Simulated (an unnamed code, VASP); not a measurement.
## Two plane-wave programs on Ir

POSCAR

```
Ir
1.0
    2.7236421892      0.0000000000      0.0000000000
   -1.3618210946      2.3587433266      0.0000000000
    0.0000000000      0.0000000000      8.8595350964
Ir
4
Direct
    0.0000000000      0.0000000000      0.0000000000
    0.3333333333      0.6666666667      0.2500000000
    0.0000000000      0.0000000000      0.5000000000
    0.6666666667      0.3333333333      0.7500000000
```

File INCAR.step1:

```
PREC = Accurate ; ENCUT = 600
ISMEAR = 0 ; SIGMA = 0.1
LREAL = F ; LASPH = T
NELM = 60 ; GGA = PE
ALGO = Normal ; EDIFF = 1E-4
LWAVE = T ; LCHARG = F
KPAR = 4
```

File INCAR.step2:

```
PREC = Accurate ; ENCUT = 600
EDIFF = 1E-6 ; ISMEAR = 0
SIGMA = 0.1 ; LREAL = F
LASPH = T ; NELM = 60
ALGO = Normal ; ISIF = 3
LWAVE = F ; LCHARG = F
METAGGA = R2SCAN ; LMIXTAU = T
IBRION = 2 ; NSW = 80
EDIFFG = -0.01 ; ISTART = 1
KPAR = 4
```

The input KPOINTS:

```
regular mesh
0
Gamma
  18 18 6
```

Input for the unnamed code:

```yaml
crystal:
  lattice:
    - [2.7236421892, 0.0, 0.0]
    - [-1.3618210946, 2.3587433266, 0.0]
    - [0.0, 0.0, 8.8595350964]
  atoms:
    - { symbol: Ir, position: [0.0, 0.0, 0.0] }
    - { symbol: Ir, position: [0.3333333333, 0.6666666667, 0.25] }
    - { symbol: Ir, position: [0.0, 0.0, 0.5] }
    - { symbol: Ir, position: [0.6666666667, 0.3333333333, 0.75] }
basis:
  ecutwfc: 500
kpoints:
  mp_grid: { grid: [18, 18, 6] }
hamiltonian:
  xc: r2scan
scf:
  occupations: { method: gaussian, width: 0.1 }
output:
  forces: true
  stress: true
  eigenvalues: true
relax:
  adjacent_minimum: "off"
  f_tol: 0.01
  max_steps: 60
  cell: { stress_tol: 0.1 }
```

Alike in both runs: task relaxation of cell and atoms; functional r2SCAN; k mesh 18 × 18 × 6; occupations gaussian, width 0.1 eV; no spin polarisation.

|  | VASP | unnamed code |
| --- | --- | --- |
| version | VASP 6.6.1 | unnamed code |
| potentials or method | VASP PAW PBE potentials, release 64 (Ir), cutoff 600 eV | scalar-relativistic, plane waves, PAW |
| valence electrons in the cell | 36 | 68 |

VASP gave:

| Property | Result |
| --- | --- |
| gap on the k mesh at the Fermi level, each at its own relaxed structure (eV) | none |
| relaxed volume (Å³/atom) | 14.32 |
| relaxed length of the cell vector where the two differ most in proportion (Å) | 8.902 |

Question: Which values does the unnamed code return?

Answer: gap on the k mesh at the Fermi level, each at its own relaxed structure (eV): none; relaxed volume (Å³/atom): 14.23; relaxed length of the cell vector where the two differ most in proportion (Å): 8.881.

VASP's potentials were made for PBE, not for r2SCAN. A gap of «none» marks a metal or a gap that the smearing closes. VASP's potentials hold 36 valence electrons a cell and the unnamed code's 68, so a difference there can come from the potentials and not from the codes.

Spin-orbit coupling is off throughout. Noted on VASP's run: too few bands were computed for a metal, which may touch its energy and stress.

How long it took:

|  | unnamed code | VASP |
| --- | --- | --- |
| wall time | 284 s | not given |
| run on | 1 thread | 4 cores (one MPI rank each) |
| processor | Intel Xeon at 2.5 GHz (Skylake/Cascade Lake) | virtual AMD Turin |
| launch command | `dft run input.yaml --threads 1 --pin off --max-ram 2560MiB --backend cpu --events-out ev --progress --plain --runs-dir out` | `mpirun -np 4 vasp_std > vasp.out` |

Each run was timed once on a host shared with other jobs, which can slow it. The unnamed code's time covers its whole relaxation, of 4 steps. The unnamed code was a development build.

Refining the calculation:

There is a warning in the output of the VASP run above:

```
Your highest band is occupied at some k-points! Unless you are
performing a calculation for an insulator or semiconductor, without
unoccupied bands, you have included TOO FEW BANDS!! Please increase
the parameter NBANDS in file INCAR to ensure that the highest band
is unoccupied at all k-points. It is always recommended to include
a few unoccupied bands to accelerate the convergence of
molecular-dynamics runs (even for insulators or semiconductors),
since the presence of unoccupied bands improves wavefunction
prediction and helps to suppress 'band-crossings'.
```

With 22 bands the highest one wasn't always empty. A run without an empty band can't tell whether further states should be occupied, and if they should, its results are off.

So the calculation was run again with this line in the INCAR, all else as before:

```
NBANDS = 31
```

The warning no longer appears.

|  | first run | second run |
| --- | --- | --- |
| relaxed volume per atom (Å³) | 14.32 | 14.32 |
| relaxed length of the third cell vector (Å) | 8.902 | 8.902 |

Here the values hardly move, which could only be known by checking.

Both runs used VASP 6.6.1, the later one in a build with local bug fixes.
